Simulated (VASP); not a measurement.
# NaHF2 (R-3m) in VASP: notebook, part 2 of 2

VASP 6.6.1. The steps go on from the part before.

### 3 Single point, LDA

The input, INCAR:

```
ALGO     = Normal         # electronic algorithm
EDIFF    = 1E-6           # SCF threshold, eV
ENCUT    = 970            # plane-wave cutoff, eV
GGA      = CA             # functional
GGA_COMPAT= False        
ISIF     = 2              # what is computed and relaxed
ISMEAR   = 0              # smearing method
LASPH    = True           # aspherical terms in the spheres
LCHARG   = False          # write CHGCAR
LREAL    = False          # projectors in reciprocal space
LWAVE    = False          # write WAVECAR
NBANDS   = 20             # bands
NELM     = 120            # most SCF steps
PREC     = Accurate       # precision mode
SIGMA    = 0.05           # smearing width, eV
```

The input, KPOINTS:

```
k-points
0
Gamma
  9 9 9
```

The input, POSCAR:

```
NaHF2
1.0
    1.6730458035      0.9659334450      4.5215772317
   -1.6730458035      0.9659334450      4.5215772317
    0.0000000000     -1.9318668900      4.5215772317
Na H F
1 1 2
Direct
    0.0000000000      0.0000000000      0.0000000000
    0.5000000000      0.5000000000      0.5000000000
    0.4162008773      0.4162008773      0.4162008773
    0.5837991227      0.5837991227      0.5837991227
```

Potentials or basis: VASP PAW LDA potentials, release 64 (Na_sv, H, F).

Command:

```console
> cat potpaw_LDA.64/Na_sv/POTCAR potpaw_LDA.64/H/POTCAR potpaw_LDA.64/F/POTCAR > POTCAR
> mpirun -np 1 vasp_std > vasp.out
```

OUTCAR:

```text
EDIFF = 1E-6
   ENCUT = 970
   GGA = CA
   ISIF = 2
   ISMEAR = 0
   LASPH = True
   LREAL = False
   NELM = 120
   PREC = Accurate

 ion  position               nearest neighbor table
   1  0.000  0.000  0.000-
   2  0.500  0.500  0.500-   3 1.14   4 1.14
   3  0.416  0.416  0.416-   2 1.14
   4  0.584  0.584  0.584-   2 1.14

  LATTYP: Found a trigonal (rhomboedric) cell.
 ALAT       =     4.9169879340
 COS(alpha) =     0.7684486207

  Lattice vectors:

 A1 = (   1.6730458035,   0.9659334450,   4.5215772317)
 A2 = (  -1.6730458035,   0.9659334450,   4.5215772317)
 A3 = (   0.0000000000,  -1.9318668900,   4.5215772317)

Analysis of symmetry for initial positions (statically):
=====================================================================
 Subroutine PRICEL returns:
 Original cell was already a primitive cell.

 Routine SETGRP: Setting up the symmetry group for a
 trigonal (rhombohedral) supercell.

 Subroutine GETGRP returns: Found 12 space group operations
 (whereof 12 operations were pure point group operations)
 out of a pool of 12 trial point group operations.

The static configuration has the point symmetry D_3d.

Analysis of symmetry for dynamics (positions and initial velocities):
=====================================================================
 Subroutine PRICEL returns:
 Original cell was already a primitive cell.

 Routine SETGRP: Setting up the symmetry group for a
 trigonal (rhombohedral) supercell.

 Subroutine GETGRP returns: Found 12 space group operations
 (whereof 12 operations were pure point group operations)
 out of a pool of 12 trial point group operations.

The dynamic configuration has the point symmetry D_3d.

[... 115 lines left out ...]
   EMIN   =  10.00;   EMAX   =-10.00  energy-range for DOS
   EFERMI =   0.00;   METHOD = LEGACY
   ISMEAR =     0;   SIGMA  =   0.05  broadening in eV -4-tet -1-fermi 0-gaus
   EFERMI_NEDOS =   21; number of points for ismear=-14 and -15
   IALGO  =     38    algorithm
   IMIX   =      4    mixing-type and parameters
     AMIX     =   0.40;   BMIX     =  1.00
     AMIX_MAG =   1.60;   BMIX_MAG =  1.00
  volume/ion in A,a.u.               =      10.96        73.97
  Fermi-wavevector in a.u.,A,eV,Ry     =   1.339203  2.530727 24.401578  1.793465
  Thomas-Fermi vector in A             =   2.467614
   LORBIT       =      0    0 simple, 1 ext, 2 COOP (PROOUT), +10 PAW based schemes
   GGA     = CA    functional components
   LHFCALC =     F    Hartree Fock is set to
   AEXX    =    0.0000 exact exchange contribution
   IVDW    =     0    specifies the selected vdW correction
   LEPSILON=     F    determine dielectric tensor
   LRPA    =     F    only Hartree local field effects (RPA)
 non-spin polarized calculation
 Gauss-broadening in eV      SIGMA  =   0.05
  energy-cutoff  :      970.00
  volume of cell :       43.84
 maximum number of plane-waves:      3035
 NGX is ok and might be reduce to    50
   NGX = 25   NGY = 25   NGZ = 25

 number of electron      23.9999997 magnetization

 Free energy of the ion-electron system (eV)
  ---------------------------------------------------
  ext. energy  EPLUGINS =         0.00000000
  ---------------------------------------------------
  free energy    TOTEN  =       -18.78969491 eV

  energy without entropy =      -18.78969491  energy(sigma->0) =      -18.78969491

 E-fermi :  -3.3051     XC(G=0):  -9.1947

 val. band max:       -3.7029884179   @ k =   0.4444   0.4444   0.4444
 cond. band min:       3.1752144966   @ k =   0.0000   0.0000   0.0000
 fundamental gap:      6.8782029145
 Fermi energy:        -3.3051065376

 k-point     1 :       0.0000    0.0000    0.0000
  band No.  band energies     occupation
      1     -49.1736      2.00000
      2     -23.9508      2.00000
      3     -22.8781      2.00000
      4     -21.7046      2.00000
      5     -21.7046      2.00000
      6     -21.3855      2.00000
[... 541 lines left out ...]
     19      16.4413      0.00000
     20      17.0629      0.00000

 [... further k-points ...]

------------------------ aborting loop because EDIFF is reached ----------------------------------------

  FORCE on cell =-STRESS in cart. coord.  units (eV):
  Direction    XX          YY          ZZ          XY          YZ          ZX
  --------------------------------------------------------------------------------------
  -------------------------------------------------------------------------------------
  Total       -0.0805092     -0.0805092      0.1287034      0.0000000      0.0000000      0.0000000
  in kB       -2.9421159     -2.9421159      4.7033184      0.0000000      0.0000000      0.0000000
  external PRESSURE =      -0.3936378 kB  Pullay stress =       0.0000000 kB

 VOLUME and BASIS-vectors are now :
 -----------------------------------------------------------------------------
  energy-cutoff  :      970.00
  volume of cell :       43.84
      direct lattice vectors                 reciprocal lattice vectors
     1.673045803  0.965933445  4.521577232     0.298856133  0.172544669  0.073720588
    -1.673045803  0.965933445  4.521577232    -0.298856133  0.172544669  0.073720588
     0.000000000 -1.931866890  4.521577232     0.000000000 -0.345089338  0.073720588

 POSITION                                       TOTAL-FORCE (eV/Angst)
 -----------------------------------------------------------------------------------
      0.00000      0.00000      0.00000         0.000000     -0.000000     -0.000000
      0.00000      0.00000      6.78237         0.000000     -0.000000     -0.000000
      0.00000      0.00000      5.64565         0.000000      0.000000     -0.069040
      0.00000      0.00000      7.91908         0.000000     -0.000000      0.069040
 -----------------------------------------------------------------------------------
    total drift:                                0.000000     -0.000000      0.000000

  FREE ENERGIE OF THE ION-ELECTRON SYSTEM (eV)
  ---------------------------------------------------
  free  energy   TOTEN  =       -18.7896949131 eV

  energy  without entropy=      -18.7896949131  energy(sigma->0) =      -18.78969491
```

OSZICAR:

```text
N       E                     dE             d eps       ncg     rms          rms(c)
DAV:   1     0.276566266145E+03    0.27657E+03   -0.19297E+04  3400   0.191E+03
DAV:   2    -0.625956949294E+01   -0.28283E+03   -0.27046E+03  3716   0.431E+02
DAV:   3    -0.197633961672E+02   -0.13504E+02   -0.13445E+02  4684   0.941E+01
DAV:   4    -0.200878520378E+02   -0.32446E+00   -0.32417E+00  4296   0.134E+01
DAV:   5    -0.200969778755E+02   -0.91258E-02   -0.91254E-02  4520   0.180E+00    0.666E+00
DAV:   6    -0.188517447394E+02    0.12452E+01   -0.36884E+00  3620   0.135E+01    0.216E+00
DAV:   7    -0.188108044898E+02    0.40940E-01   -0.79962E-02  3836   0.232E+00    0.134E+00
DAV:   8    -0.187894934413E+02    0.21311E-01   -0.36143E-02  3952   0.195E+00    0.211E-01
DAV:   9    -0.187894747040E+02    0.18737E-04   -0.34433E-03  4092   0.486E-01    0.800E-02
DAV:  10    -0.187896939548E+02   -0.21925E-03   -0.29148E-04  3604   0.157E-01    0.181E-02
DAV:  11    -0.187896939148E+02    0.40063E-07   -0.39107E-05  4184   0.574E-02    0.987E-03
DAV:  12    -0.187896949851E+02   -0.10704E-05   -0.42438E-06  3732   0.209E-02    0.396E-03
DAV:  13    -0.187896949131E+02    0.72026E-07   -0.61327E-07  2252   0.760E-03
   1 F= -.18789695E+02 E0= -.18789695E+02  d E =-.491584E-31
```

stdout:

```text
POSCAR found type information on POSCAR NaH F
 POSCAR found :  3 types and       4 ions
 scaLAPACK will be used
 LDA part: xc-table for (Slater(with rela. corr.)+CA(PZ))
 , standard interpolation
 POSCAR, INCAR and KPOINTS ok, starting setup
 FFT: planning ... GRIDC
 FFT: planning ... GRID_SOFT
 FFT: planning ... GRID
 WAVECAR not read
 entering main loop
```

Run time: 4.2 min. Hardware: 1 thread of AMD EPYC 7R13 (Zen 3), shared host; peak memory 0.34 GiB.

What came out:

- Free energy: -18.7897 eV
- Pressure: 0.0 GPa
- Largest force: 0.069 eV/Å
- Band gap on the k mesh: 6.88 eV (least direct gap 7.08 eV)

Forces on the atoms (eV/Å):
```
Na   0.000  0.000  0.000
H    0.000  0.000  0.000
F    0.000  0.000 -0.069
F    0.000  0.000  0.069
```

Stress tensor (GPa, compression positive):
```
-0.29  0.00  0.00
 0.00 -0.29  0.00
 0.00  0.00  0.47
```

Caveat: an odd mesh through Γ misses points on the zone boundary, where band edges can lie.

### 4 Single point, LDA

The input, INCAR:

```
SYSTEM = NaHF2
  PREC = Accurate
  ENCUT = 970
  EDIFF = 1E-6
  ISMEAR = 0
  SIGMA = 0.02
  LREAL = .False.
  LASPH = .True.
  NELM = 120
  ALGO = Normal
  ISIF = 2
  LWAVE = .False.
  LCHARG = .True.
  LELF = .True.
  LVHAR = .True.
  NBANDS = 20
  GGA_COMPAT = .False.
```

The input, KPOINTS:

```
regular mesh
0
Gamma
  9 9 9
  0 0 0
```

POSCAR is that of step 3.

Command:

```console
> cat potpaw_LDA.64/Na_sv/POTCAR potpaw_LDA.64/H/POTCAR potpaw_LDA.64/F/POTCAR > POTCAR
> mpirun -np 1 vasp_std > vasp.out
```

Run time: 4.2 min. Hardware: 1 thread of Intel Xeon Platinum 8488C (Sapphire Rapids), shared host; peak memory 0.36 GiB.

Results (log left out):

* Free energy: -18.7897 eV
* Pressure: 0.0 GPa
* Largest force: 0.069 eV/Å
* Band gap on the k mesh: 6.88 eV (least direct gap 7.08 eV)

Forces in eV/Å, atoms in the order of the input:
```
Na   0.000  0.000  0.000
H    0.000  0.000  0.000
F    0.000  0.000 -0.069
F    0.000  0.000  0.069
```

Stress tensor (GPa, compression positive):
```
-0.29  0.00  0.00
 0.00 -0.29  0.00
 0.00  0.00  0.47
```

Levels at points of the mesh, in eV from the valence-band top:
```csv
k point,band 10,band 11,band 12,band 13,band 14,band 15
"(0.00, 0.00, 0.00)",-0.28,-0.28,-0.20,6.88,13.27,14.63
```

Caveat: an odd mesh through Γ misses points on the zone boundary, where band edges can lie.
